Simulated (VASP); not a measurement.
Crystal: NaTaO2.

```
Na Ta O
1.0
     2.94725   -0.01782   -0.00262
    -1.48906    2.60051    0.01232
    -0.01070    0.05196   12.18510
Na Ta O
2 2 4
Cartesian
  -1.2957 2.4799 6.0992
  2.8593 0.0959 0.0755
  -0.0561 0.1182 3.1013
  1.3100 2.4965 9.2955
  0.0298 1.8053 4.3782
  0.0653 1.6946 1.6765
  1.4631 0.8589 7.7408
  1.3061 0.9160 10.5029
```

The cell was built by a generator and needn't be a form met in nature.

* Program: VASP 6.6.1
* Task: relaxation of cell and atoms
* Functional: PBE
* Potentials or basis: VASP PAW PBE potentials, release 64 (Na_pv, Ta_pv, O)
* Cutoff: 520 eV
* k mesh: 7 × 7 × 2
* Occupations: gaussian, width 0.05 eV
* Spin: no spin polarisation

At the start: pressure -0.8 GPa; volume 11.63 Å³/atom.

How do energy, volume and symmetry change on relaxing?

Over 42 steps the energy falls by 125.4 meV/atom and the volume is 11.38 Å³/atom (-2.2 %); space group Cmcm (No. 63, to 0.05 Å).

The path:
```tsv
step	energy change (eV)	largest force (eV/Å)	pressure (GPa)	volume (Å³)
1	0.0000	5.8727	-0.83	93.07
3	-0.7455	1.2131	-3.00	92.67
5	-0.9056	0.5705	2.51	90.26
7	-0.9363	0.3556	-0.07	91.37
9	-0.9554	0.3493	-1.28	91.96
11	-0.9694	0.2262	0.32	91.33
13	-0.9778	0.2597	-0.32	91.45
15	-0.9815	0.2320	-0.49	91.40
17	-0.9851	0.3454	-0.21	91.02
19	-0.9894	0.1126	0.07	90.98
21	-0.9912	0.1147	1.09	90.47
23	-0.9936	0.0862	0.10	90.88
25	-0.9940	0.1496	-0.63	91.20
27	-0.9958	0.0952	-0.23	91.11
29	-0.9985	0.2203	-0.23	91.24
31	-1.0003	0.0848	-0.04	91.17
33	-1.0004	0.1106	0.06	91.16
35	-1.0004	0.1164	0.01	91.15
37	-1.0012	0.0967	0.03	91.14
39	-1.0018	0.0847	-0.04	91.11
41	-1.0025	0.0799	-0.06	91.06
42	-1.0028	0.0274	-0.04	91.00
```

Final structure:
```
Na Ta O
1.0
     2.95248    0.00102   -0.00031
    -1.47530    2.55551    0.00188
    -0.00200    0.00970   12.05888
Na Ta O
2 2 4
Direct
  0.98865 0.99878 0.50199
  0.99588 0.99749 0.00185
  0.00590 0.00248 0.25195
  0.98340 0.99227 0.75181
  0.33795 0.66809 0.36288
  0.33924 0.66986 0.14101
  0.65005 0.32646 0.64087
  0.65088 0.32568 0.86270
```

Timing: the PBE cell relaxation behind this (8 atoms in its input) took 15 min on 2 MPI ranks of Intel Xeon Platinum 8488C (Sapphire Rapids). Launch command: `mpirun -np 2 vasp_std > vasp.out`. The host was shared with other jobs, which can slow a run.

A second look at the settings:

The output of the VASP run above holds a warning:

```
You have a (more or less) 'small supercell' and for smaller cells
it is recommended to use the reciprocal-space projection scheme!
The real-space optimization is not efficient for small cells and it
is also less accurate ...
Therefore, set LREAL=.FALSE. in the INCAR file.
```

LREAL = Auto evaluates the projectors on a real-space grid. That approximation is meant to save time in large cells, and LREAL = .FALSE. avoids its error.

So the calculation was run again with this line in the INCAR, and nothing else changed:

```
LREAL = .FALSE.
```

The warning no longer appears.

|  | first run | second run |
| --- | --- | --- |
| relaxed volume per atom (Å³) | 11.38 | 11.36 |
| relaxed length of the first cell vector (Å) | 2.952 | 2.952 |
| relaxed length of the third cell vector (Å) | 12.059 | 12.048 |

Here the values hardly move, which could only be known by checking.

Both runs used VASP 6.6.1, the later one in a build with local bug fixes. The second took 24 min on one core of an Intel Xeon Platinum 8375C, on a shared host.
